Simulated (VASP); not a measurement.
# Eu3Te (Pm-3m) in VASP: notebook

Runs on Eu3Te. Level: PBE. Tasks: single point.

All numbers are computed with VASP 6.6.1; they aren't measurements. Logs are shortened: lines on timing, memory, paths and dates and some standing lists are left out, and cuts for length are marked.

## Step 1: The cell of the first run

The structure is cubic, space group Pm-3m (No. 221). Conventional cell: a = 5.156 Å, b = 5.156 Å, c = 5.156 Å, α = 90.00°, β = 90.00°, γ = 90.00°. Eu (site symmetry 4/mmm) has 8 Eu at 3.65 Å and 4 Te at 3.65 Å within 4.8 Å. Within 4.8 Å of Te (site symmetry m-3m) lie 12 Eu at 3.65 Å.

## Step 2: Single point, PBE, collinear spin, ferromagnetic start

File INCAR:

```
PREC = Accurate
ENCUT = 520
EDIFF = 1E-6
ISMEAR = -1
SIGMA = 0.1
LREAL = False
LASPH = True
NELM = 150
ALGO = Normal
ISIF = 2
LWAVE = False
LCHARG = False
ISPIN = 2
MAGMOM = 7 7 7 0
LORBIT = 11
LMAXMIX = 6
GGA = PE
NBANDS = 40
```

File KPOINTS:

```
regular mesh
0
Gamma
  5 5 5
```

File POSCAR:

```
Eu3Te
1.0
    5.1558590000      0.0000000000      0.0000000000
    0.0000000000      5.1558590000      0.0000000000
    0.0000000000      0.0000000000      5.1558590000
Eu Te
3 1
Direct
    0.5000000000      0.5000000000      0.0000000000
    0.5000000000      0.0000000000      0.5000000000
    0.0000000000      0.5000000000      0.5000000000
    0.0000000000      0.0000000000      0.0000000000
```

Potentials or basis: VASP PAW PBE potentials, release 64 (Eu, Te).

The run is started by

```
cat potpaw_PBE.64/Eu/POTCAR potpaw_PBE.64/Te/POTCAR > POTCAR
mpirun -np 1 vasp_std > vasp.out
```

OUTCAR:

```text
PREC = Accurate
   ENCUT = 520
   EDIFF = 1E-6
   ISMEAR = -1
   LREAL = False
   LASPH = True
   NELM = 150
   ISIF = 2
   ISPIN = 2
   LORBIT = 11
   GGA = PE

 ion  position               nearest neighbor table
   1  0.500  0.500  0.000-
   2  0.500  0.000  0.500-
   3  0.000  0.500  0.500-
   4  0.000  0.000  0.000-

  LATTYP: Found a simple cubic cell.
 ALAT       =     5.1558590000

  Lattice vectors:

 A1 = (   5.1558590000,   0.0000000000,   0.0000000000)
 A2 = (   0.0000000000,   5.1558590000,   0.0000000000)
 A3 = (   0.0000000000,   0.0000000000,   5.1558590000)

Analysis of symmetry for initial positions (statically):
=====================================================================
 Subroutine PRICEL returns:
 Original cell was already a primitive cell.

 Routine SETGRP: Setting up the symmetry group for a
 simple cubic supercell.

 Subroutine GETGRP returns: Found 48 space group operations
 (whereof 48 operations were pure point group operations)
 out of a pool of 48 trial point group operations.

The static configuration has the point symmetry O_h .

Analysis of symmetry for dynamics (positions and initial velocities):
=====================================================================
 Subroutine PRICEL returns:
 Original cell was already a primitive cell.

 Routine SETGRP: Setting up the symmetry group for a
 simple cubic supercell.

 Subroutine GETGRP returns: Found 48 space group operations
 (whereof 48 operations were pure point group operations)
 out of a pool of 48 trial point group operations.

The dynamic configuration has the point symmetry O_h .

Analysis of structural, dynamic, and magnetic symmetry:
=====================================================================
 Subroutine PRICEL returns:
 Original cell was already a primitive cell.

 Routine SETGRP: Setting up the symmetry group for a
 simple cubic supercell.

 Subroutine GETGRP returns: Found 48 space group operations
 (whereof 48 operations were pure point group operations)
 out of a pool of 48 trial point group operations.

The overall configuration has the point symmetry O_h .

 Subroutine INISYM returns: Found 48 space group operations
 (whereof 48 operations are pure point group operations),
[... 109 lines left out ...]
   LORBIT       =     11    0 simple, 1 ext, 2 COOP (PROOUT), +10 PAW based schemes
   GGA     = PE    functional components
   LHFCALC =     F    Hartree Fock is set to
   AEXX    =    0.0000 exact exchange contribution
   IVDW    =     0    specifies the selected vdW correction
   LEPSILON=     F    determine dielectric tensor
   LRPA    =     F    only Hartree local field effects (RPA)
 spin polarized calculation
  energy-cutoff  :      520.00
  volume of cell :      137.06
 maximum number of plane-waves:      3743
 NGX is ok and might be reduce to    40
   NGX = 19   NGY = 19   NGZ = 19

 number of electron      57.0000013 magnetization      22.4315568

 Free energy of the ion-electron system (eV)
  ---------------------------------------------------
  ext. energy  EPLUGINS =         0.00000000
  ---------------------------------------------------
  free energy    TOTEN  =       -39.94758062 eV

  energy without entropy =      -39.84757688  energy(sigma->0) =      -39.89757875

 E-fermi :   4.2717     XC(G=0):  -9.5015

 val. band max:        4.2489296902   @ k =   0.2000   0.2000   0.0000
 cond. band min:       4.3493654743   @ k =   0.4000   0.4000   0.0000
 fundamental gap:      0.1004357841
 Fermi energy:         4.2716527371

 spin component 1

 k-point     1 :       0.0000    0.0000    0.0000
  band No.  band energies     occupation
      1     -37.5894      1.00000
      2     -37.5102      1.00000
      3     -37.5102      1.00000
      4     -16.6481      1.00000
      5     -16.6481      1.00000
      6     -16.6481      1.00000
[... 419 lines left out ...]
     39       3.7181      0.99607
     40       3.7181      0.99607
 Fermi energy:         4.2716527371

 spin component 2

 k-point     1 :       0.0000    0.0000    0.0000
  band No.  band energies     occupation
      1     -34.4280      1.00000
      2     -34.3308      1.00000
      3     -34.3308      1.00000
      4     -14.3406      1.00000
      5     -14.3406      1.00000
      6     -14.3406      1.00000
[... 419 lines left out ...]
     39       8.4399      0.00000
     40       8.4730      0.00000

------------------------ aborting loop because EDIFF is reached ----------------------------------------

  FORCE on cell =-STRESS in cart. coord.  units (eV):
  Direction    XX          YY          ZZ          XY          YZ          ZX
  --------------------------------------------------------------------------------------
  -------------------------------------------------------------------------------------
  Total       -0.9451983     -0.9451983     -0.9451983     -0.0000000      0.0000000     -0.0000000
  in kB      -11.0491895    -11.0491895    -11.0491895     -0.0000000      0.0000000     -0.0000000
  external PRESSURE =     -11.0491895 kB  Pullay stress =       0.0000000 kB

 VOLUME and BASIS-vectors are now :
 -----------------------------------------------------------------------------
  energy-cutoff  :      520.00
  volume of cell :      137.06
      direct lattice vectors                 reciprocal lattice vectors
     5.155859000  0.000000000  0.000000000     0.193954102  0.000000000  0.000000000
     0.000000000  5.155859000  0.000000000     0.000000000  0.193954102  0.000000000
     0.000000000  0.000000000  5.155859000     0.000000000  0.000000000  0.193954102

 POSITION                                       TOTAL-FORCE (eV/Angst)
 -----------------------------------------------------------------------------------
      2.57793      2.57793      0.00000         0.000000      0.000000      0.000000
      2.57793      0.00000      2.57793         0.000000      0.000000      0.000000
      0.00000      2.57793      2.57793         0.000000      0.000000      0.000000
      0.00000      0.00000      0.00000         0.000000      0.000000      0.000000
 -----------------------------------------------------------------------------------
    total drift:                                0.000000     -0.000000     -0.000000

  FREE ENERGIE OF THE ION-ELECTRON SYSTEM (eV)
  ---------------------------------------------------
  free  energy   TOTEN  =       -39.9475806171 eV

  energy  without entropy=      -39.8475768754  energy(sigma->0) =      -39.89757875

 total charge

# of ion       s       p       d       f       tot
--------------------------------------------------
    1        2.074   5.704   0.389   6.628  14.794
    2        2.074   5.704   0.389   6.628  14.794
    3        2.074   5.704   0.389   6.628  14.794
    4        1.345   1.966   0.033   0.000   3.344
--------------------------------------------------
tot          7.566  19.077   1.200  19.883  47.727

 magnetization (x)

# of ion       s       p       d       f       tot
--------------------------------------------------
    1        0.012  -0.099   0.224   6.619   6.756
    2        0.012  -0.099   0.224   6.619   6.756
    3        0.012  -0.099   0.224   6.619   6.756
    4       -0.000  -0.094   0.017   0.000  -0.077
--------------------------------------------------
tot          0.034  -0.391   0.690  19.858  20.191
```

OSZICAR:

```text
N       E                     dE             d eps       ncg     rms          rms(c)
DAV:   1     0.581847563215E+03    0.58185E+03   -0.18793E+04  2088   0.594E+03
DAV:   2     0.166810456913E+03   -0.41504E+03   -0.35260E+03  2408   0.572E+02
DAV:   3    -0.172692042443E+01   -0.16854E+03   -0.16296E+03  2592   0.329E+02
[... lines left out ...]
DAV: 106    -0.399475752391E+02   -0.11097E-05   -0.10602E-05  1240   0.197E-02    0.798E-02
DAV: 107    -0.399475764019E+02   -0.11628E-05   -0.11150E-05  1144   0.123E-02    0.796E-02
DAV: 108    -0.399475778793E+02   -0.14774E-05   -0.10820E-05  1136   0.108E-02    0.768E-02
DAV: 109    -0.399475788690E+02   -0.98970E-06   -0.10713E-05  1136   0.107E-02    0.793E-02
DAV: 110    -0.399475798956E+02   -0.10266E-05   -0.99876E-06  1136   0.784E-03    0.780E-02
DAV: 111    -0.399475806171E+02   -0.72149E-06   -0.94859E-06  1136   0.937E-03
   1 F= -.39947581E+02 E0= -.39897579E+02  d E =-.100004E+00  mag=    22.4316
```

Wall time 6.2 min (1 thread of Intel Xeon 6975P-C (Granite Rapids), shared host); peak memory 0.34 GiB.

What came out:

* Free energy: -39.9476 eV
* Pressure: -1.1 GPa
* Net moment: 22.43 μB per cell
* Site moments: Eu +6.76; Te -0.08 μB
* Valence electrons inside the program's atomic spheres: Eu 14.79; Te 3.34

Caveat: the highest band isn't always empty, so the run may have too few bands; spin-orbit coupling is left out, which moves the levels of the heavy elements; semilocal functionals describe open f shells poorly, which spoils levels, moments and volumes. The state reached can hang on the start; a lower one may exist.

## Step 3: Single point, PBE, collinear spin, ferromagnetic start

File INCAR:

```
SYSTEM = Eu3Te
  PREC = Accurate
  ENCUT = 520
  EDIFF = 1E-6
  ISMEAR = -1
  SIGMA = 0.1
  LREAL = .False.
  LASPH = .True.
  NELM = 150
  ALGO = Normal
  ISIF = 2
  LWAVE = .False.
  LCHARG = .True.
  ISPIN = 2
  MAGMOM = 7 7 7 0
  LORBIT = 11
  LMAXMIX = 6
  GGA = PE
  LELF = .True.
  LVHAR = .True.
  NBANDS = 40
```

File KPOINTS:

```
Automatic mesh
0
Gamma
  5 5 5
  0 0 0
```

POSCAR is that of step 2.

Potentials or basis: VASP PAW PBE potentials, release 64 (Eu, Te).

The run is started by

```
cat potpaw_PBE.64/Eu/POTCAR potpaw_PBE.64/Te/POTCAR > POTCAR
mpirun -np 1 vasp_std > vasp.out
```

OUTCAR:

```text
SYSTEM = Eu3Te
   PREC = Accurate
   ENCUT = 520
   EDIFF = 1E-6
   ISMEAR = -1
   LREAL = .False.
   LASPH = .True.
   NELM = 150
   ISIF = 2
   ISPIN = 2
   LORBIT = 11
   GGA = PE

 ion  position               nearest neighbor table
   1  0.500  0.500  0.000-
   2  0.500  0.000  0.500-
   3  0.000  0.500  0.500-
   4  0.000  0.000  0.000-

  LATTYP: Found a simple cubic cell.
 ALAT       =     5.1558590000

  Lattice vectors:

 A1 = (   5.1558590000,   0.0000000000,   0.0000000000)
 A2 = (   0.0000000000,   5.1558590000,   0.0000000000)
 A3 = (   0.0000000000,   0.0000000000,   5.1558590000)

[... 1065 lines left out ...]
     0.000000000  5.155859000  0.000000000     0.000000000  0.193954102  0.000000000
     0.000000000  0.000000000  5.155859000     0.000000000  0.000000000  0.193954102

 POSITION                                       TOTAL-FORCE (eV/Angst)
 -----------------------------------------------------------------------------------
      2.57793      2.57793      0.00000         0.000000      0.000000      0.000000
      2.57793      0.00000      2.57793         0.000000      0.000000      0.000000
      0.00000      2.57793      2.57793         0.000000      0.000000      0.000000
      0.00000      0.00000      0.00000         0.000000      0.000000      0.000000
 -----------------------------------------------------------------------------------
    total drift:                                0.000000     -0.000000     -0.000000

  FREE ENERGIE OF THE ION-ELECTRON SYSTEM (eV)
  ---------------------------------------------------
  free  energy   TOTEN  =       -39.9475806171 eV

  energy  without entropy=      -39.8475768754  energy(sigma->0) =      -39.89757875

 total charge

# of ion       s       p       d       f       tot
--------------------------------------------------
    1        2.074   5.704   0.389   6.628  14.794
    2        2.074   5.704   0.389   6.628  14.794
    3        2.074   5.704   0.389   6.628  14.794
    4        1.345   1.966   0.033   0.000   3.344
--------------------------------------------------
tot          7.566  19.077   1.200  19.883  47.727

 magnetization (x)

# of ion       s       p       d       f       tot
--------------------------------------------------
    1        0.012  -0.099   0.224   6.619   6.756
    2        0.012  -0.099   0.224   6.619   6.756
    3        0.012  -0.099   0.224   6.619   6.756
    4       -0.000  -0.094   0.017   0.000  -0.077
--------------------------------------------------
tot          0.034  -0.391   0.690  19.858  20.191
```

It took 6.5 min on 1 thread of Intel Xeon 6975P-C (Granite Rapids), shared host; peak memory 0.35 GiB.

Results:

* Free energy: -39.9476 eV
* Pressure: -1.1 GPa
* Net moment: 22.43 μB per cell
* Site moments: Eu +6.76; Te -0.08 μB
* Valence electrons inside the program's atomic spheres: Eu 14.79; Te 3.34

Levels at points of the mesh, in eV from the Fermi level:
Spin up:
```tsv
k point	band 37	band 38	band 39	band 40
(0.00, 0.00, 0.00)	-0.61	-0.60	-0.60	-0.60
```
Spin down:
```tsv
k point	band 13	band 14	band 15	band 16	band 17	band 18	band 19	band 20	band 21	band 22
(0.00, 0.00, 0.00)	-11.98	-2.97	-2.97	-2.97	-2.48	-0.62	-0.62	0.36	0.36	0.36
```

Caveat: the highest band isn't always empty, so the run may have too few bands; spin-orbit coupling is left out, which moves the levels of the heavy elements; semilocal functionals describe open f shells poorly, which spoils levels, moments and volumes.

Checking the settings:

The output of one of the VASP runs behind these results (Eu3Te, PBE, 5×5×5 mesh) holds a warning:

```
Your highest band is occupied at some k-points! Unless you are
performing a calculation for an insulator or semiconductor, without
unoccupied bands, you have included TOO FEW BANDS!! Please increase
the parameter NBANDS in file INCAR to ensure that the highest band
is unoccupied at all k-points. It is always recommended to include
a few unoccupied bands to accelerate the convergence of
molecular-dynamics runs (even for insulators or semiconductors),
since the presence of unoccupied bands improves wavefunction
prediction and helps to suppress 'band-crossings'.
```

With 40 bands the highest one wasn't always empty. A run without an empty band can't tell whether further states should be occupied, and if they should, its results are off.

The run was repeated with this line in the INCAR, and nothing else changed:

```
NBANDS = 56
```

The warning no longer appears.

|  | first run | second run |
| --- | --- | --- |
| energy per atom, σ → 0 (eV) | -9.9744 | -9.9879 |
| size of the cell's net moment (μB) | 22.43 | 22.67 |

With the change the energy per atom falls by 0.0135 eV and the net moment rises by 0.24 μB. As far as this setting goes, the second run's values are the better ones. The other settings and the input cell are as before, and weren't tested.

Both runs used VASP 6.6.1, the later one in a build with local bug fixes that don't change this comparison. The second took 188 s on one core of an Intel Xeon 6975P-C, on a shared host.
